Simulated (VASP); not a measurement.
# Ba4Nb (Pm-3m) in VASP: a series of runs

The runs below take Ba4Nb through relaxation of cell and atoms, with PBE.

Everything below comes from runs of VASP 6.6.1. Logs are shortened: lines on timing, memory, paths and dates and some standing lists are left out, and cuts for length are marked.

## 1. The cell of the first run

Symmetry: Pm-3m, No. 221, cubic system. Conventional cell: a = 5.645 Å, b = 5.645 Å, c = 5.645 Å, α = 90.00°, β = 90.00°, γ = 90.00°. Within 3.7 Å of Ba (site symmetry 4/mmm) lie 2 Ba at 2.82 Å. Within 3.7 Å of Ba (site symmetry m-3m) lie 6 Ba at 2.82 Å. Within 5.2 Å of Nb (site symmetry m-3m) lie 20 Ba at 3.99 to 4.89 Å.

The cell was generated, and may not be a known phase.

## 2. Relaxation of cell and atoms, PBE

File INCAR:

```
PREC = Accurate
ENCUT = 500
EDIFF = 1E-7
ISMEAR = 0
SIGMA = 0.2
LREAL = False
LASPH = True
NELM = 120
ALGO = Normal
ISIF = 3
LWAVE = False
LCHARG = False
GGA = PE
IBRION = 2
NSW = 36
EDIFFG = -0.08
GGA_COMPAT = False
NELMIN = 4
```

File KPOINTS:

```
Automatic mesh
0
Gamma
  3 3 3
```

File POSCAR:

```
Ba4Nb
1.0
    5.6450243300      0.0000000000      0.0000000000
    0.0000000000      5.6450243300      0.0000000000
    0.0000000000      0.0000000000      5.6450243300
Ba Nb
4 1
Direct
    0.5000000000      0.0000000000      0.0000000000
    0.0000000000      0.5000000000      0.0000000000
    0.0000000000      0.0000000000      0.5000000000
    0.0000000000      0.0000000000      0.0000000000
    0.5000000000      0.5000000000      0.5000000000
```

Potentials or basis: VASP PAW PBE potentials, release 64 (Ba_sv, Nb_sv).

Launch:

```
$ cat potpaw_PBE.64/Ba_sv/POTCAR potpaw_PBE.64/Nb_sv/POTCAR > POTCAR
$ mpirun -np 1 vasp_std > vasp.out
```

OUTCAR:

```text
PREC = Accurate
   ENCUT = 500
   EDIFF = 1E-7
   ISMEAR = 0
   LREAL = False
   LASPH = True
   NELM = 120
   ISIF = 3
   GGA = PE
   IBRION = 2
   NSW = 36
   EDIFFG = -0.08
   NELMIN = 4

 ion  position               nearest neighbor table
   1  0.500  0.000  0.000-   4 2.82   4 2.82   2 3.99   3 3.99   2 3.99   2 3.99   3 3.99   3 3.99
                             3 3.99   2 3.99
   2  0.000  0.500  0.000-   4 2.82   4 2.82   1 3.99   3 3.99   1 3.99   3 3.99   3 3.99   3 3.99
                             1 3.99   1 3.99
   3  0.000  0.000  0.500-   4 2.82   4 2.82   1 3.99   1 3.99   2 3.99   2 3.99   2 3.99   2 3.99
                             1 3.99   1 3.99
   4  0.000  0.000  0.000-   1 2.82   2 2.82   3 2.82   3 2.82   2 2.82   1 2.82
   5  0.500  0.500  0.500-

  LATTYP: Found a simple cubic cell.
 ALAT       =     5.6450243300

  Lattice vectors:

 A1 = (   5.6450243300,   0.0000000000,   0.0000000000)
 A2 = (   0.0000000000,   5.6450243300,   0.0000000000)
 A3 = (   0.0000000000,   0.0000000000,   5.6450243300)

Analysis of symmetry for initial positions (statically):
=====================================================================
 Subroutine PRICEL returns:
 Original cell was already a primitive cell.

 Routine SETGRP: Setting up the symmetry group for a
 simple cubic supercell.

 Subroutine GETGRP returns: Found 48 space group operations
 (whereof 48 operations were pure point group operations)
 out of a pool of 48 trial point group operations.

The static configuration has the point symmetry O_h .

Analysis of symmetry for dynamics (positions and initial velocities):
=====================================================================
 Subroutine PRICEL returns:
 Original cell was already a primitive cell.

 Routine SETGRP: Setting up the symmetry group for a
 simple cubic supercell.

 Subroutine GETGRP returns: Found 48 space group operations
 (whereof 48 operations were pure point group operations)
 out of a pool of 48 trial point group operations.

The dynamic configuration has the point symmetry O_h .

 Subroutine INISYM returns: Found 48 space group operations
 (whereof 48 operations are pure point group operations),
 and found     1 'primitive' translations

----------------------------------------------------------------------------------------

                                     Primitive cell

  volume of cell :     179.8860

  direct lattice vectors                    reciprocal lattice vectors
     5.645024330  0.000000000  0.000000000     0.177147155  0.000000000  0.000000000
     0.000000000  5.645024330  0.000000000     0.000000000  0.177147155  0.000000000
     0.000000000  0.000000000  5.645024330     0.000000000  0.000000000  0.177147155

  length of vectors
     5.645024330  5.645024330  5.645024330     0.177147155  0.177147155  0.177147155

  position of ions in fractional coordinates (direct lattice)
     0.500000000  0.000000000  0.000000000
     0.000000000  0.500000000  0.000000000
     0.000000000  0.000000000  0.500000000
     0.000000000  0.000000000  0.000000000
     0.500000000  0.500000000  0.500000000

  ion indices of the primitive-cell ions
   primitive index   ion index
                 1           1
                 2           2
                 3           3
                 4           4
                 5           5

----------------------------------------------------------------------------------------

 KPOINTS: Automatic mesh

Automatic generation of k-mesh.
 Grid dimensions read from file:
 generate k-points for:    3    3    3

 Generating k-lattice:

  Cartesian coordinates                     Fractional coordinates (reciprocal lattice)
     0.059049052  0.000000000  0.000000000     0.333333333  0.000000000  0.000000000
     0.000000000  0.059049052  0.000000000     0.000000000  0.333333333  0.000000000
     0.000000000  0.000000000  0.059049052     0.000000000  0.000000000  0.333333333

  Length of vectors
     0.059049052  0.059049052  0.059049052

  Shift w.r.t. Gamma in fractional coordinates (k-lattice)
     0.000000000  0.000000000  0.000000000

 Subroutine IBZKPT returns following result:
 ===========================================

 Found      4 irreducible k-points:

 Following reciprocal coordinates:
            Coordinates               Weight
  0.000000  0.000000  0.000000      1.000000
  0.333333  0.000000  0.000000      6.000000
  0.333333  0.333333  0.000000     12.000000
  0.333333  0.333333  0.333333      8.000000
   k-points           NKPTS =      4   k-points in BZ     NKDIM =      4   number of bands    NBANDS=     31
   number of dos      NEDOS =    301   number of ions     NIONS =      5
   total plane-waves  NPLWV =  74088
   dimension x,y,z NGX =    42 NGY =   42 NGZ =   42
   dimension x,y,z NGXF=    84 NGYF=   84 NGZF=   84
   ions per type =               4   1
   NGX,Y,Z   is equivalent  to a cutoff of  12.37, 12.37, 12.37 a.u.
   NGXF,Y,Z  is equivalent  to a cutoff of  24.74, 24.74, 24.74 a.u.
 SYSTEM =  unknown system
   PREC   = accura    normal or accurate (medium, high low for compatibility)
   ISTART =      0    job   : 0-new  1-cont  2-samecut
   ICHARG =      2    charge: 1-file 2-atom 10-const
   ISPIN  =      1    spin polarized calculation?
   LNONCOLLINEAR =      F non collinear calculations
   LSORBIT =      F    spin-orbit coupling
   LASPH  =      T    aspherical Exc in radial PAW
   ENCUT  =  500.0 eV  36.75 Ry    6.06 a.u.  10.29 10.29 10.29*2*pi/ulx,y,z
   NELM   =    120;   NELMIN=  4; NELMDL= -5     # of ELM steps
   EDIFF  = 0.1E-06   stopping-criterion for ELM
   LREAL  =      F    real-space projection
   EDIFFG = -.8E-01   stopping-criterion for IOM
   NSW    =     36    number of steps for IOM
   IBRION =      2    ionic relax: 0-MD 1-quasi-New 2-CG
   NFREE  =      1    steps in history (QN), initial steepest desc. (CG)
   ISIF   =      3    stress and relaxation
   ISYM   =      2    0-nonsym 1-usesym 2-fastsym
   POTIM  = 0.5000    time-step for ionic-motion
   TEBEG  =    0.0;   TEEND  =   0.0 temperature during run
   PSTRESS=    0.0 pullay stress
   NELECT =      53.0000    total number of electrons
   NUPDOWN=      -1.0000    fix difference up-down
   EMIN   =  10.00;   EMAX   =-10.00  energy-range for DOS
   EFERMI =   0.00;   METHOD = LEGACY
   ISMEAR =     0;   SIGMA  =   0.20  broadening in eV -4-tet -1-fermi 0-gaus
   EFERMI_NEDOS =   21; number of points for ismear=-14 and -15
   IALGO  =     38    algorithm
   IMIX   =      4    mixing-type and parameters
     AMIX     =   0.40;   BMIX     =  1.00
     AMIX_MAG =   1.60;   BMIX_MAG =  1.00
  volume/ion in A,a.u.               =      35.98       242.79
  Fermi-wavevector in a.u.,A,eV,Ry     =   1.089350  2.058574 16.145823  1.186685
  Thomas-Fermi vector in A             =   2.225552
   LORBIT       =      0    0 simple, 1 ext, 2 COOP (PROOUT), +10 PAW based schemes
   GGA     = PE    functional components
   LHFCALC =     F    Hartree Fock is set to
   AEXX    =    0.0000 exact exchange contribution
   IVDW    =     0    specifies the selected vdW correction
   LEPSILON=     F    determine dielectric tensor
   LRPA    =     F    only Hartree local field effects (RPA)
 conjugate gradient relaxation of ions
 non-spin polarized calculation
 Gauss-broadening in eV      SIGMA  =   0.20
  energy-cutoff  :      500.00
  volume of cell :      179.89
 maximum number of plane-waves:      4590
 NGX is ok and might be reduce to    42

--------------------------------------- Ionic step        1  -------------------------------------------

 number of electron      52.9999994 magnetization

 Free energy of the ion-electron system (eV)
  ---------------------------------------------------
  ext. energy  EPLUGINS =         0.00000000
  ---------------------------------------------------
  free energy    TOTEN  =        -7.73165691 eV

  energy without entropy =       -7.53389880  energy(sigma->0) =       -7.63277785

 E-fermi :   3.8084     XC(G=0):  -9.2718

 val. band max:        3.7711812089   @ k =   0.3333   0.3333   0.0000
 cond. band min:       3.8604089205   @ k =   0.0000   0.0000   0.0000
 fundamental gap:      0.0892277116
 Fermi energy:         3.8084194829

 k-point     1 :       0.0000    0.0000    0.0000
  band No.  band energies     occupation
      1     -51.6050      2.00000
      2     -27.6170      2.00000
      3     -27.6170      2.00000
      4     -27.6170      2.00000
      5     -26.0693      2.00000
      6     -24.3042      2.00000
[... 23 lines left out ...]
     30       3.9654      0.26704
     31       3.9654      0.26704
[... 161 lines left out ...]
 POSITION                                       TOTAL-FORCE (eV/Angst)
 -----------------------------------------------------------------------------------
      3.19409     -0.00000      0.00000         0.000000      0.000000      0.000000
     -0.00000      3.19409      0.00000         0.000000      0.000000      0.000000
     -0.00000     -0.00000      3.19409         0.000000      0.000000      0.000000
      0.00000      0.00000      0.00000         0.000000      0.000000      0.000000
      3.19409      3.19409      3.19409        -0.000000     -0.000000      0.000000
 -----------------------------------------------------------------------------------
    total drift:                                0.000000      0.000000     -0.000000

  FREE ENERGIE OF THE ION-ELECTRON SYSTEM (eV)
  ---------------------------------------------------
  free  energy   TOTEN  =        -9.6639433618 eV

  energy  without entropy=       -9.3488003301  energy(sigma->0) =       -9.50637185

--------------------------------------- Ionic step        3  -------------------------------------------

 number of electron      52.9999994 magnetization

 Free energy of the ion-electron system (eV)
  ---------------------------------------------------
  ext. energy  EPLUGINS =         0.00000000
  ---------------------------------------------------
  free energy    TOTEN  =        -9.66831911 eV

  energy without entropy =       -9.36283250  energy(sigma->0) =       -9.51557580

 E-fermi :   2.0885     XC(G=0):  -7.9867

 val. band max:        2.0868182986   @ k =   0.3333   0.3333   0.0000
 cond. band min:       2.0946124371   @ k =   0.3333   0.3333   0.3333
 fundamental gap:      0.0077941385
 Fermi energy:         2.0885403661

 k-point     1 :       0.0000    0.0000    0.0000
  band No.  band energies     occupation
      1     -53.5440      2.00000
      2     -29.5573      2.00000
      3     -29.5573      2.00000
      4     -29.5573      2.00000
      5     -26.9954      2.00000
      6     -26.3951      2.00000
[... 23 lines left out ...]
     30       2.2900      0.15428
     31       2.4608      0.00848
[... 113 lines left out ...]
 VOLUME and BASIS-vectors are now :
 -----------------------------------------------------------------------------
  energy-cutoff  :      500.00
  volume of cell :      252.10
      direct lattice vectors                 reciprocal lattice vectors
     6.317215035 -0.000000000  0.000000000     0.158297603  0.000000000  0.000000000
    -0.000000000  6.317215035  0.000000000     0.000000000  0.158297603  0.000000000
    -0.000000000 -0.000000000  6.317215035    -0.000000000 -0.000000000  0.158297603

 POSITION                                       TOTAL-FORCE (eV/Angst)
 -----------------------------------------------------------------------------------
      3.15861     -0.00000      0.00000         0.000000      0.000000      0.000000
     -0.00000      3.15861      0.00000         0.000000      0.000000      0.000000
     -0.00000     -0.00000      3.15861         0.000000      0.000000      0.000000
      0.00000      0.00000      0.00000         0.000000      0.000000      0.000000
      3.15861      3.15861      3.15861        -0.000000     -0.000000      0.000000
 -----------------------------------------------------------------------------------
    total drift:                                0.000000      0.000000     -0.000000

  FREE ENERGIE OF THE ION-ELECTRON SYSTEM (eV)
  ---------------------------------------------------
  free  energy   TOTEN  =        -9.6683191109 eV

  energy  without entropy=       -9.3628324977  energy(sigma->0) =       -9.51557580

 reached required accuracy - stopping structural energy minimisation
```

It took 3.5 min on 1 thread of Intel Xeon (Emerald Rapids), shared host; peak memory 0.27 GiB.

What came out:

```yaml
Free_energy: -9.6683 eV
Relaxed_volume: 50.42 Å³/atom
Relaxed_cell: a = 6.317 Å, b = 6.317 Å, c = 6.317 Å, α = 90.00°, β = 90.00°, γ = 90.00°
Space_group_after_relaxing_to_0.1_Å: Pm-3m (No. 221)
Energy_gained_by_relaxing: 387.3 meV/atom
Ionic_steps: 3
Pressure_after_relaxing: 0.1 GPa
Band_gap_on_the_k_mesh: zero (an odd number of electrons rules out a gap without spin polarisation)
```

The path:
| step | energy change (eV) | largest force (eV/Å) | pressure (GPa) | volume (Å³) |
| --- | --- | --- | --- | --- |
| 1 | 0.0000 | 0.0000 | 12.15 | 179.89 |
| 2 | -1.9323 | 0.0000 | -0.29 | 260.69 |
| 3 | -1.9367 | 0.0000 | 0.14 | 252.10 |

Final structure:
```
CELL_PARAMETERS angstrom
6.31722 0.00000 0.00000
0.00000 6.31722 0.00000
0.00000 0.00000 6.31722
ATOMIC_POSITIONS crystal
Ba 0.50000 0.00000 0.00000
Ba 0.00000 0.50000 0.00000
Ba 0.00000 0.00000 0.50000
Ba 0.00000 0.00000 0.00000
Nb 0.50000 0.50000 0.50000
```

Caveat: the k points lie up to 0.33 Å⁻¹ apart in the final cell, too coarse for converged energies and pressures of a metal; the volume moved by over 15 % at a fixed basis, so the end points are rough; the highest band isn't always empty, so the run may have too few bands; spin-orbit coupling is left out, which moves the levels of the heavy elements.

## 3. Relaxation of cell and atoms, PBE

This run uses another cell than the first one, of 38.93 Å³/atom.

File INCAR:

```
SYSTEM = Ba4Nb
PREC     = Accurate       ! precision mode
ENCUT    = 500            ! plane-wave cutoff, eV
EDIFF    = 1E-7           ! SCF threshold, eV
ISMEAR   = 0              ! smearing method
SIGMA    = 0.2            ! smearing width, eV
LREAL    = .FALSE.        ! projectors in reciprocal space
LASPH    = .TRUE.         ! aspherical terms in the spheres
NELM     = 120            ! most SCF steps
ALGO     = Normal         ! electronic algorithm
ISIF     = 3              ! what is computed and relaxed
LWAVE    = .FALSE.        ! write WAVECAR
LCHARG   = .FALSE.        ! write CHGCAR
GGA      = PE             ! functional
IBRION   = 2              ! ionic algorithm
NSW      = 36             ! ionic steps
EDIFFG   = -0.08          ! ionic threshold
GGA_COMPAT= .FALSE.      
NELMIN   = 4
```

File KPOINTS:

```
regular mesh
0
G
  3 3 3
  0 0 0
```

File POSCAR:

```
Ba4Nb
1.0
    5.7953998400      0.0000000000      0.0000000000
    0.0000000000      5.7953998400      0.0000000000
    0.0000000000      0.0000000000      5.7953998400
Ba Nb
4 1
Direct
    0.0000000000      0.5000000000      0.5000000000
    0.5000000000      0.0000000000      0.5000000000
    0.5000000000      0.5000000000      0.0000000000
    0.5000000000      0.5000000000      0.5000000000
    0.0000000000      0.0000000000      0.0000000000
```

Potentials or basis: VASP PAW PBE potentials, release 64 (Ba_sv, Nb_sv).

Launch:

```
$ cat potpaw_PBE.64/Ba_sv/POTCAR potpaw_PBE.64/Nb_sv/POTCAR > POTCAR
$ mpirun -np 1 vasp_std > vasp.out
```

Run time: 3.1 min. Hardware: 1 thread of Intel Xeon 8481C, shared host; peak memory 0.27 GiB.

The run converged. Its results:

```
Free energy                           : -9.6739 eV
Relaxed volume                        : 50.17 Å³/atom
Relaxed cell                          : a = 6.307 Å, b = 6.307 Å, c = 6.307 Å, α = 90.00°, β = 90.00°, γ = 90.00°
Space group after relaxing (to 0.1 Å) : Pm-3m (No. 221)
Energy gained by relaxing             : 209.7 meV/atom
Ionic steps                           : 2
Pressure after relaxing               : 0.2 GPa
Band gap on the k mesh                : zero (an odd number of electrons rules out a gap without spin polarisation)
```

The path:
```tsv
step	energy change (eV)	largest force (eV/Å)	pressure (GPa)	volume (Å³)
1	0.0000	0.0000	7.53	194.65
2	-1.0483	0.0000	0.22	250.85
```

Final structure:
```
Ba Nb
1.0
     6.30672    0.00000    0.00000
     0.00000    6.30672    0.00000
     0.00000    0.00000    6.30672
Ba Nb
4 1
Direct
  0.00000 0.50000 0.50000
  0.50000 0.00000 0.50000
  0.50000 0.50000 0.00000
  0.50000 0.50000 0.50000
  0.00000 0.00000 0.00000
```

Levels at points of the mesh, in eV from the Fermi level:
| k point | band 23 | band 24 | band 25 | band 26 | band 27 | band 28 | band 29 | band 30 |
| --- | --- | --- | --- | --- | --- | --- | --- | --- |
| (0.00, 0.00, 0.00) | -1.29 | -1.29 | -0.59 | -0.59 | 0.07 | 0.07 | 0.20 | 0.20 |

Caveat: the k points lie up to 0.33 Å⁻¹ apart in the final cell, too coarse for converged energies and pressures of a metal; the volume moved by over 15 % at a fixed basis, so the end points are rough; the highest band isn't always empty, so the run may have too few bands; spin-orbit coupling is left out, which moves the levels of the heavy elements.

The «fundamental gap» in VASP's log is the distance between the sampled levels on either side of the Fermi energy, which even a metal has on a finite mesh.

A second look at the settings:

There is a warning in the output of the VASP runs behind these results:

```
Your highest band is occupied at some k-points! Unless you are
performing a calculation for an insulator or semiconductor, without
unoccupied bands, you have included TOO FEW BANDS!! Please increase
the parameter NBANDS in file INCAR to ensure that the highest band
is unoccupied at all k-points. It is always recommended to include
a few unoccupied bands to accelerate the convergence of
molecular-dynamics runs (even for insulators or semiconductors),
since the presence of unoccupied bands improves wavefunction
prediction and helps to suppress 'band-crossings'.
```

With so few bands the highest one wasn't always empty. A run without an empty band can't tell whether further states should be occupied, and if they should, its results are off.

Each run in the table below was done again with the change shown and all else as before. The warning no longer appears.

| run | change | quantity | first run | second run |
| --- | --- | --- | --- | --- |
| Ba4Nb, PBE, 3×3×3 mesh, input cell of 35.98 Å³ per atom | NBANDS default → 44 | relaxed volume per atom (Å³) | 50.42 | 50.45 |
| Ba4Nb, PBE, 3×3×3 mesh, input cell of 38.93 Å³ per atom | NBANDS default → 44 | energy per atom, σ → 0 (eV) | -1.9043 | -1.9042 |

The values in the table hardly move, which could only be known by checking.

All runs used VASP 6.6.1, the later ones in a build with local bug fixes. The second runs took 92 s to 172 s each on one core of an Intel Xeon, on a shared host.
